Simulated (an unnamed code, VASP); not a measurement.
# Two plane-wave programs on MgO

INCAR

```
ALGO     = Normal         # electronic algorithm
EDIFF    = 1E-6           # SCF threshold, eV
ENCUT    = 600            # plane-wave cutoff, eV
GGA_COMPAT= F            
ISIF     = 2              # what is computed and relaxed
ISMEAR   = 0              # smearing method
LASPH    = T              # aspherical terms in the spheres
LCHARG   = F              # write CHGCAR
LREAL    = F              # projectors in reciprocal space
LWAVE    = F              # write WAVECAR
NBANDS   = 24             # bands
NELM     = 120            # most SCF steps
PREC     = Accurate       # precision mode
SIGMA    = 0.05           # smearing width, eV
```

KPOINTS

```
k-points
0
Gamma
  12 12 6
```

POSCAR

```
MgO
1.0
    3.2808071791      0.0000000000      0.0000000000
   -1.6404035896      2.8412623620      0.0000000000
    0.0000000000      0.0000000000      4.7180247818
Mg O
2 2
Direct
    0.6666666667      0.3333333333      0.7500000000
    0.3333333333      0.6666666667      0.2500000000
    0.6666666667      0.3333333333      0.2500000000
    0.3333333333      0.6666666667      0.7500000000
```

Input for the unnamed code:

```yaml
crystal:
  lattice:
    - [3.2808071791, 0.0, 0.0]
    - [-1.6404035896, 2.841262362, 0.0]
    - [0.0, 0.0, 4.7180247818]
  atoms:
    - { symbol: Mg, position: [0.6666666667, 0.3333333333, 0.75] }
    - { symbol: Mg, position: [0.3333333333, 0.6666666667, 0.25] }
    - { symbol: O, position: [0.6666666667, 0.3333333333, 0.25] }
    - { symbol: O, position: [0.3333333333, 0.6666666667, 0.75] }
basis:
  ecutwfc: 420
kpoints:
  mp_grid: { grid: [12, 12, 6] }
hamiltonian:
  xc: lda
scf:
  occupations: { method: gaussian, width: 0.05 }
output:
  forces: true
  stress: true
  eigenvalues: true
```

Alike in both runs: task single point; functional LDA; k mesh 12 × 12 × 6; occupations gaussian, width 0.05 eV; no spin polarisation.

|  | VASP | unnamed code |
| --- | --- | --- |
| version | VASP 6.6.1 | unnamed code |
| potentials or method | VASP PAW LDA potentials, release 64 (Mg_sv, O), cutoff 600 eV | scalar-relativistic, plane waves, PAW |
| valence electrons in the cell | 32 | 32 |

The unnamed code gave:

```
gap on the k mesh at the Fermi level (eV) : 3.19
least direct gap on the mesh (eV)         : 3.19
```

**Question.** Estimate VASP's values.

**Answer.** gap on the k mesh at the Fermi level (eV): 3.20; least direct gap on the mesh (eV): 3.20.

LDA's correlation is that of Perdew and Zunger in VASP and of Perdew and Wang (1992) in the unnamed code.

Noted on VASP's run: the cutoff is short for stress, so the pressure is rough.

Refining the calculation:

A setting needs another look in the VASP run above. ENCUT = 600 eV leaves little margin over the default cutoff (ENMAX) of the Mg_sv potential. An incomplete basis shows most in the stress, where it acts as a false pressure (Pulay stress), and so also in a relaxed cell. The usual choice for stresses is about 1.3 times the largest ENMAX.

The run was repeated with this line in the INCAR, and nothing else changed:

```
ENCUT = 650
```

|  | first run | second run |
| --- | --- | --- |
| pressure (GPa) | 3.37 | 3.03 |
| gap on the k mesh (eV) | 3.20 | 3.20 |

With the change the pressure falls by 0.34 GPa. As far as this setting goes, the second run's values are the better ones. The other settings and the input cell are as before, and weren't tested.

Both runs used VASP 6.6.1, the later one in a build with local bug fixes that don't change this comparison.

Launch commands:

- VASP: `mpirun -np 1 vasp_std > vasp.out`
- unnamed code: `dft run input.yaml --threads 1 --pin off --max-ram 2560MiB --backend cpu --events-out ev --progress --plain --runs-dir out`
